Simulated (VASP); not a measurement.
# Cs3Hf (Pm-3m) in VASP: further runs

Runs on Cs3Hf. Level: PBE. Tasks: relaxation of cell and atoms, single point.

Everything below comes from runs of VASP 6.6.1. Logs are shortened: lines on timing, memory, paths and dates and some standing lists are left out, and cuts for length are marked.

### 1 The cell of the first run

The structure is cubic, space group Pm-3m (No. 221). The conventional cell has a = 5.342 Å, b = 5.342 Å, c = 5.342 Å, α = 90.00°, β = 90.00°, γ = 90.00°. Within 5.0 Å of Cs (site symmetry 4/mmm) lie 8 Cs at 3.78 Å and 4 Hf at 3.78 Å. Within 5.0 Å of Hf (site symmetry m-3m) lie 12 Cs at 3.78 Å.

### 2 Relaxation of cell and atoms, PBE

Contents of INCAR:

```
  PREC = Accurate
  ENCUT = 600
  EDIFF = 1E-7
  ISMEAR = 0
  SIGMA = 0.1
  LREAL = F
  LASPH = T
  NELM = 100
  ALGO = Normal
  ISIF = 3
  LWAVE = F
  LCHARG = F
  GGA = PE
  IBRION = 2
  NSW = 90
  EDIFFG = -0.04
```

Contents of KPOINTS:

```
regular mesh
0
Gamma
  4 4 4
```

Contents of POSCAR:

```
Cs3Hf
1.0
    5.3415385692      0.0000000000      0.0000000000
    0.0000000000      5.3415385692      0.0000000000
    0.0000000000      0.0000000000      5.3415385692
Cs Hf
3 1
Direct
    0.0000000000      0.5000000000      0.5000000000
    0.5000000000      0.0000000000      0.5000000000
    0.5000000000      0.5000000000      0.0000000000
    0.0000000000      0.0000000000      0.0000000000
```

Potentials or basis: VASP PAW PBE potentials, release 64 (Cs_sv, Hf_pv).

The run is started by

```console
cat potpaw_PBE.64/Cs_sv/POTCAR potpaw_PBE.64/Hf_pv/POTCAR > POTCAR
mpirun -np 1 vasp_std > vasp.out
```

OUTCAR:

```text
PREC = Accurate
   ENCUT = 600
   EDIFF = 1E-7
   ISMEAR = 0
   LREAL = F
   LASPH = T
   NELM = 100
   ISIF = 3
   GGA = PE
   IBRION = 2
   NSW = 90
   EDIFFG = -0.04

 ion  position               nearest neighbor table
   1  0.000  0.500  0.500-
   2  0.500  0.000  0.500-
   3  0.500  0.500  0.000-
   4  0.000  0.000  0.000-

  LATTYP: Found a simple cubic cell.
 ALAT       =     5.3415385692

  Lattice vectors:

 A1 = (   5.3415385692,   0.0000000000,   0.0000000000)
 A2 = (   0.0000000000,   5.3415385692,   0.0000000000)
 A3 = (   0.0000000000,   0.0000000000,   5.3415385692)

Analysis of symmetry for initial positions (statically):
=====================================================================
 Subroutine PRICEL returns:
 Original cell was already a primitive cell.

 Routine SETGRP: Setting up the symmetry group for a
 simple cubic supercell.

 Subroutine GETGRP returns: Found 48 space group operations
 (whereof 48 operations were pure point group operations)
 out of a pool of 48 trial point group operations.

The static configuration has the point symmetry O_h .

Analysis of symmetry for dynamics (positions and initial velocities):
=====================================================================
 Subroutine PRICEL returns:
 Original cell was already a primitive cell.

 Routine SETGRP: Setting up the symmetry group for a
 simple cubic supercell.

 Subroutine GETGRP returns: Found 48 space group operations
 (whereof 48 operations were pure point group operations)
 out of a pool of 48 trial point group operations.

The dynamic configuration has the point symmetry O_h .

 Subroutine INISYM returns: Found 48 space group operations
 (whereof 48 operations are pure point group operations),
 and found     1 'primitive' translations

----------------------------------------------------------------------------------------

                                     Primitive cell

  volume of cell :     152.4050

  direct lattice vectors                    reciprocal lattice vectors
     5.341538569  0.000000000  0.000000000     0.187211978  0.000000000  0.000000000
     0.000000000  5.341538569  0.000000000     0.000000000  0.187211978  0.000000000
[... 60 lines left out ...]
   dimension x,y,z NGXF=    96 NGYF=   96 NGZF=   96
   ions per type =               3   1
   NGX,Y,Z   is equivalent  to a cutoff of  14.94, 14.94, 14.94 a.u.
   NGXF,Y,Z  is equivalent  to a cutoff of  29.88, 29.88, 29.88 a.u.
 SYSTEM =  unknown system
   PREC   = accura    normal or accurate (medium, high low for compatibility)
   ISTART =      0    job   : 0-new  1-cont  2-samecut
   ICHARG =      2    charge: 1-file 2-atom 10-const
   ISPIN  =      1    spin polarized calculation?
   LNONCOLLINEAR =      F non collinear calculations
   LSORBIT =      F    spin-orbit coupling
   LASPH  =      T    aspherical Exc in radial PAW
   ENCUT  =  600.0 eV  44.10 Ry    6.64 a.u.  10.67 10.67 10.67*2*pi/ulx,y,z
   NELM   =    100;   NELMIN=  2; NELMDL= -5     # of ELM steps
   EDIFF  = 0.1E-06   stopping-criterion for ELM
   LREAL  =      F    real-space projection
   EDIFFG = -.4E-01   stopping-criterion for IOM
   NSW    =     90    number of steps for IOM
   IBRION =      2    ionic relax: 0-MD 1-quasi-New 2-CG
   NFREE  =      1    steps in history (QN), initial steepest desc. (CG)
   ISIF   =      3    stress and relaxation
   ISYM   =      2    0-nonsym 1-usesym 2-fastsym
   POTIM  = 0.5000    time-step for ionic-motion
   TEBEG  =    0.0;   TEEND  =   0.0 temperature during run
   PSTRESS=    0.0 pullay stress
   NELECT =      37.0000    total number of electrons
   NUPDOWN=      -1.0000    fix difference up-down
   EMIN   =  10.00;   EMAX   =-10.00  energy-range for DOS
   EFERMI =   0.00;   METHOD = LEGACY
   ISMEAR =     0;   SIGMA  =   0.10  broadening in eV -4-tet -1-fermi 0-gaus
   EFERMI_NEDOS =   21; number of points for ismear=-14 and -15
   IALGO  =     38    algorithm
   IMIX   =      4    mixing-type and parameters
     AMIX     =   0.40;   BMIX     =  1.00
     AMIX_MAG =   1.60;   BMIX_MAG =  1.00
  volume/ion in A,a.u.               =      38.10       257.12
  Fermi-wavevector in a.u.,A,eV,Ry     =   1.021274  1.929928 14.190891  1.043001
  Thomas-Fermi vector in A             =   2.154890
   LORBIT       =      0    0 simple, 1 ext, 2 COOP (PROOUT), +10 PAW based schemes
   GGA     = PE    functional components
   LHFCALC =     F    Hartree Fock is set to
   AEXX    =    0.0000 exact exchange contribution
   IVDW    =     0    specifies the selected vdW correction
   LEPSILON=     F    determine dielectric tensor
   LRPA    =     F    only Hartree local field effects (RPA)
 conjugate gradient relaxation of ions
 non-spin polarized calculation
 Gauss-broadening in eV      SIGMA  =   0.10
  energy-cutoff  :      600.00
  volume of cell :      152.40
 maximum number of plane-waves:      5112
 NGX is ok and might be reduce to    48
   NGX = 21   NGY = 21   NGZ = 21

--------------------------------------- Ionic step        1  -------------------------------------------

 number of electron      36.9999997 magnetization

 Free energy of the ion-electron system (eV)
  ---------------------------------------------------
  ext. energy  EPLUGINS =         0.00000000
  ---------------------------------------------------
  free energy    TOTEN  =        -6.42425614 eV

  energy without entropy =       -6.38075751  energy(sigma->0) =       -6.40250683

------------------------ aborting loop because EDIFF is reached ----------------------------------------

  FORCE on cell =-STRESS in cart. coord.  units (eV):
  Direction    XX          YY          ZZ          XY          YZ          ZX
  --------------------------------------------------------------------------------------
  -------------------------------------------------------------------------------------
  Total        4.2863666      4.2863666      4.2863666     -0.0000000      0.0000000     -0.0000000
  in kB       45.0609957     45.0609957     45.0609957     -0.0000000      0.0000000     -0.0000000
  external PRESSURE =      45.0609957 kB  Pullay stress =       0.0000000 kB
[... 139 lines left out ...]
--------------------------------------- Ionic step        5  -------------------------------------------

 number of electron      36.9999986 magnetization

 Free energy of the ion-electron system (eV)
  ---------------------------------------------------
  ext. energy  EPLUGINS =         0.00000000
  ---------------------------------------------------
  free energy    TOTEN  =        -7.39579054 eV

  energy without entropy =       -7.33259151  energy(sigma->0) =       -7.36419102

 E-fermi :   1.5317     XC(G=0):  -7.1281

 val. band max:        1.4973346356   @ k =   0.5000   0.5000   0.0000
 cond. band min:       1.5443684369   @ k =   0.5000   0.2500   0.2500
 fundamental gap:      0.0470338013
 Fermi energy:         1.5317335719

 k-point     1 :       0.0000    0.0000    0.0000
  band No.  band energies     occupation
      1     -30.9583      2.00000
      2     -30.9583      2.00000
      3     -30.9583      2.00000
      4     -21.6359      2.00000
      5     -21.5543      2.00000
      6     -21.5543      2.00000
[... 270 lines left out ...]
  FREE ENERGIE OF THE ION-ELECTRON SYSTEM (eV)
  ---------------------------------------------------
  free  energy   TOTEN  =        -7.3957905377 eV

  energy  without entropy=       -7.3325915078  energy(sigma->0) =       -7.36419102

 reached required accuracy - stopping structural energy minimisation
```

Wall time 7.2 min (1 thread of Oxide Virtual Turin-like, shared host); peak memory 0.31 GiB.

What came out:

```
Free energy                           : -7.3958 eV
Relaxed volume                        : 63.84 Å³/atom
Relaxed cell                          : a = 6.344 Å, b = 6.344 Å, c = 6.344 Å, α = 90.00°, β = 90.00°, γ = 90.00°
Space group after relaxing (to 0.1 Å) : Pm-3m (No. 221)
Energy gained by relaxing             : 242.9 meV/atom
Ionic steps                           : 5
Pressure after relaxing               : 0.0 GPa
```

Step by step:
```csv
step,energy change (eV),largest force (eV/Å),pressure (GPa),volume (Å³)
1,0.0000,0.0000,4.51,152.40
2,-0.5211,0.0000,2.42,177.28
3,-0.9203,0.0000,0.58,224.60
4,-0.9687,0.0000,0.12,247.49
5,-0.9715,0.0000,0.00,255.36
```

Final structure:
```cif
data_structure
_symmetry_space_group_name_H-M 'P 1'
_symmetry_Int_Tables_number 1
_cell_length_a 6.3443
_cell_length_b 6.3443
_cell_length_c 6.3443
_cell_angle_alpha 90.000
_cell_angle_beta 90.000
_cell_angle_gamma 90.000
_cell_volume 255.36
loop_
_atom_site_label
_atom_site_type_symbol
_atom_site_fract_x
_atom_site_fract_y
_atom_site_fract_z
_atom_site_occupancy
Cs1 Cs 0.00000 0.50000 0.50000 1
Cs2 Cs 0.50000 0.00000 0.50000 1
Cs3 Cs 0.50000 0.50000 0.00000 1
Hf1 Hf 0.00000 0.00000 0.00000 1
```

Levels at points of the mesh, in eV from the Fermi level:
| k point | band 16 | band 17 | band 18 | band 19 | band 20 | band 21 | band 22 |
| --- | --- | --- | --- | --- | --- | --- | --- |
| (0.00, 0.00, 0.00) | -3.15 | -0.45 | -0.45 | -0.40 | -0.04 | -0.04 | -0.04 |
| (0.50, 0.00, 0.00) | -2.50 | -0.79 | -0.07 | 0.10 | 0.30 | 0.30 | 0.62 |
| (0.50, 0.50, 0.00) | -2.26 | -0.10 | -0.03 | -0.03 | 0.18 | 0.29 | 0.29 |
| (0.50, 0.50, 0.50) | -2.50 | -0.35 | -0.35 | -0.35 | 0.42 | 0.42 | 1.04 |

Caveat: the volume moved by over 15 % at a fixed basis, so the end points are rough; the highest band isn't always empty, so the run may have too few bands; spin-orbit coupling is left out, which moves the levels of the heavy elements.

### 3 Single point, PBE

This run uses another cell than the first one, of 63.88 Å³/atom.

Contents of INCAR:

```
ALGO = Fast
EDIFF = 1E-7
ENCUT = 520
GGA = PE
ISIF = 2
ISMEAR = 0
LASPH = T
LCHARG = T
LELF = T
LREAL = F
LVHAR = T
LWAVE = F
NBANDS = 26
NELM = 80
PREC = Accurate
SIGMA = 0.1
```

Contents of KPOINTS:

```
k-points
0
Gamma
  8 8 8
```

Contents of POSCAR:

```
Cs3Hf
1.0
    6.3457120131      0.0000000000      0.0000000000
    0.0000000000      6.3457120131      0.0000000000
    0.0000000000      0.0000000000      6.3457120131
Cs Hf
3 1
Direct
    0.0000000000      0.5000000000      0.5000000000
    0.5000000000      0.0000000000      0.5000000000
    0.5000000000      0.5000000000      0.0000000000
    0.0000000000      0.0000000000      0.0000000000
```

Potentials or basis: VASP PAW PBE potentials, release 64 (Cs_sv, Hf_pv).

The run is started by

```console
cat potpaw_PBE.64/Cs_sv/POTCAR potpaw_PBE.64/Hf_pv/POTCAR > POTCAR
mpirun -np 1 vasp_std > vasp.out
```

It took 7.8 min on 1 thread of Oxide Virtual Turin-like, shared host; peak memory 0.41 GiB.

The run converged. Its results:

```
Free energy            : -7.4042 eV
Pressure               : 0.0 GPa
Band gap on the k mesh : zero (an odd number of electrons rules out a gap without spin polarisation)
```

Levels at points of the mesh, in eV from the Fermi level:
```
           k point  band 16  band 17  band 18  band 19  band 20  band 21  band 22  band 23
(0.00, 0.00, 0.00)    -3.16    -0.45    -0.45    -0.43    -0.04    -0.04    -0.04     1.88
(0.50, 0.00, 0.00)    -2.50    -0.81    -0.07     0.10     0.29     0.30     0.30     0.60
(0.50, 0.50, 0.00)    -2.26    -0.10    -0.04    -0.04     0.18     0.29     0.29     0.52
(0.50, 0.50, 0.50)    -2.50    -0.35    -0.35    -0.35     0.43     0.43     1.03     1.03
```

Caveat: spin-orbit coupling is left out, which moves the levels of the heavy elements.

### 4 Single point, PBE

This run uses another cell than the first one, of 63.88 Å³/atom.

Contents of INCAR:

```
SYSTEM = Cs3Hf
  PREC = Accurate
  ENCUT = 520
  EDIFF = 1E-6
  ISMEAR = 0
  SIGMA = 0.1
  LREAL = .FALSE.
  LASPH = .TRUE.
  NELM = 60
  ALGO = Fast
  ISIF = 2
  LWAVE = .FALSE.
  LCHARG = .FALSE.
  GGA = PE
  NBANDS = 26
```

Contents of KPOINTS:

```
Automatic mesh
0
G
  8 8 8
  0 0 0
```

POSCAR is that of step 3.

Potentials or basis: VASP PAW PBE potentials, release 64 (Cs_sv, Hf_pv).

The run is started by

```console
cat potpaw_PBE.64/Cs_sv/POTCAR potpaw_PBE.64/Hf_pv/POTCAR > POTCAR
mpirun -np 1 vasp_std > vasp.out
```

OUTCAR:

```text
SYSTEM = Cs3Hf
   PREC = Accurate
   ENCUT = 520
   EDIFF = 1E-6
   ISMEAR = 0
   LREAL = .FALSE.
   LASPH = .TRUE.
   NELM = 60
   ISIF = 2
   GGA = PE

 ion  position               nearest neighbor table
   1  0.000  0.500  0.500-
   2  0.500  0.000  0.500-
   3  0.500  0.500  0.000-
   4  0.000  0.000  0.000-

  LATTYP: Found a simple cubic cell.
 ALAT       =     6.3457120131
[... 893 lines left out ...]

  FORCE on cell =-STRESS in cart. coord.  units (eV):
  Direction    XX          YY          ZZ          XY          YZ          ZX
  --------------------------------------------------------------------------------------
  -------------------------------------------------------------------------------------
  Total        0.0254574      0.0254574      0.0254574     -0.0000000     -0.0000000     -0.0000000
  in kB        0.1596185      0.1596185      0.1596185     -0.0000000     -0.0000000     -0.0000000
  external PRESSURE =       0.1596185 kB  Pullay stress =       0.0000000 kB

 VOLUME and BASIS-vectors are now :
 -----------------------------------------------------------------------------
  energy-cutoff  :      520.00
  volume of cell :      255.53
      direct lattice vectors                 reciprocal lattice vectors
     6.345712013  0.000000000  0.000000000     0.157586729  0.000000000  0.000000000
     0.000000000  6.345712013  0.000000000     0.000000000  0.157586729  0.000000000
     0.000000000  0.000000000  6.345712013     0.000000000  0.000000000  0.157586729

 POSITION                                       TOTAL-FORCE (eV/Angst)
 -----------------------------------------------------------------------------------
      0.00000      3.17286      3.17286         0.000000      0.000000      0.000000
      3.17286      0.00000      3.17286         0.000000      0.000000      0.000000
      3.17286      3.17286      0.00000         0.000000      0.000000      0.000000
      0.00000      0.00000      0.00000         0.000000      0.000000      0.000000
 -----------------------------------------------------------------------------------
    total drift:                                0.000000     -0.000000     -0.000000

  FREE ENERGIE OF THE ION-ELECTRON SYSTEM (eV)
  ---------------------------------------------------
  free  energy   TOTEN  =        -7.4042321646 eV

  energy  without entropy=       -7.3362316493  energy(sigma->0) =       -7.37023191
```

OSZICAR:

```text
N       E                     dE             d eps       ncg     rms          rms(c)
DAV:   1     0.223931563404E+03    0.22393E+03   -0.15105E+04  2076   0.111E+03
DAV:   2     0.152063495542E+02   -0.20873E+03   -0.20483E+03  2456   0.210E+02
DAV:   3    -0.792271852486E+01   -0.23129E+02   -0.22955E+02  2434   0.615E+01
DAV:   4    -0.836393369870E+01   -0.44122E+00   -0.43819E+00  2276   0.101E+01
DAV:   5    -0.837001329361E+01   -0.60796E-02   -0.60549E-02  2328   0.107E+00    0.149E+01
RMM:   6    -0.763056796970E+01    0.73945E+00   -0.63328E+00  2417   0.400E+00    0.349E+00
RMM:   7    -0.741930915259E+01    0.21126E+00   -0.32554E-01  2083   0.188E+00    0.546E+00
RMM:   8    -0.740499617027E+01    0.14313E-01   -0.22578E-01  2404   0.154E+00    0.169E+00
RMM:   9    -0.740280075127E+01    0.21954E-02   -0.42392E-02  2466   0.688E-01    0.573E-01
RMM:  10    -0.740387580104E+01   -0.10750E-02   -0.13122E-02  2482   0.257E-01    0.608E-01
RMM:  11    -0.740452547695E+01   -0.64968E-03   -0.25096E-03  2384   0.153E-01    0.217E-01
RMM:  12    -0.740419778650E+01    0.32769E-03   -0.18804E-03  2417   0.868E-02    0.147E-01
RMM:  13    -0.740421144119E+01   -0.13655E-04   -0.29177E-04  2437   0.378E-02    0.195E-02
RMM:  14    -0.740422788371E+01   -0.16443E-04   -0.15794E-04  2252   0.233E-02    0.184E-02
RMM:  15    -0.740423026459E+01   -0.23809E-05   -0.56415E-05  2114   0.118E-02    0.291E-03
RMM:  16    -0.740423187138E+01   -0.16068E-05   -0.18586E-05  1907   0.604E-03    0.392E-03
RMM:  17    -0.740423216459E+01   -0.29321E-06   -0.41811E-06  1397   0.282E-03
   1 F= -.74042322E+01 E0= -.73702319E+01  d E =-.680005E-01
```

stdout:

```text
POSCAR found type information on POSCAR CsHf
 POSCAR found :  2 types and       4 ions
 scaLAPACK will be used
 LDA part: xc-table for (Slater+PW92), standard interpolation
 POSCAR, INCAR and KPOINTS ok, starting setup
 FFT: planning ... GRIDC
 FFT: planning ... GRID_SOFT
 FFT: planning ... GRID
 WAVECAR not read
 entering main loop
```

Wall time 7.4 min (1 thread of Oxide Virtual Turin-like, shared host); peak memory 0.42 GiB.

Results:

```yaml
Free_energy: -7.4042 eV
Pressure: 0.0 GPa
Band_gap_on_the_k_mesh: zero (an odd number of electrons rules out a gap without spin polarisation)
```

Caveat: spin-orbit coupling is left out, which moves the levels of the heavy elements.

Refining the calculation:

The output of one of the VASP runs behind these results (Cs3Hf, PBE, 4×4×4 mesh) holds a warning:

```
Your highest band is occupied at some k-points! Unless you are
performing a calculation for an insulator or semiconductor, without
unoccupied bands, you have included TOO FEW BANDS!! Please increase
the parameter NBANDS in file INCAR to ensure that the highest band
is unoccupied at all k-points. It is always recommended to include
a few unoccupied bands to accelerate the convergence of
molecular-dynamics runs (even for insulators or semiconductors),
since the presence of unoccupied bands improves wavefunction
prediction and helps to suppress 'band-crossings'.
```

With 22 bands the highest one wasn't always empty. A run without an empty band can't tell whether further states should be occupied, and if they should, its results are off.

So the calculation was run again with this line in the INCAR, and nothing else changed:

```
NBANDS = 31
```

The warning no longer appears.

|  | first run | second run |
| --- | --- | --- |
| energy per atom, σ → 0 (eV) | -1.8410 | -1.8411 |
| relaxed volume per atom (Å³) | 63.84 | 63.82 |
| relaxed length of the first cell vector (Å) | 6.344 | 6.343 |

Here the values hardly move, which could only be known by checking.

Both runs used VASP 6.6.1, the later one in a build with local bug fixes. The second took 238 s on one core of an Intel Xeon 6975P-C, on a shared host.
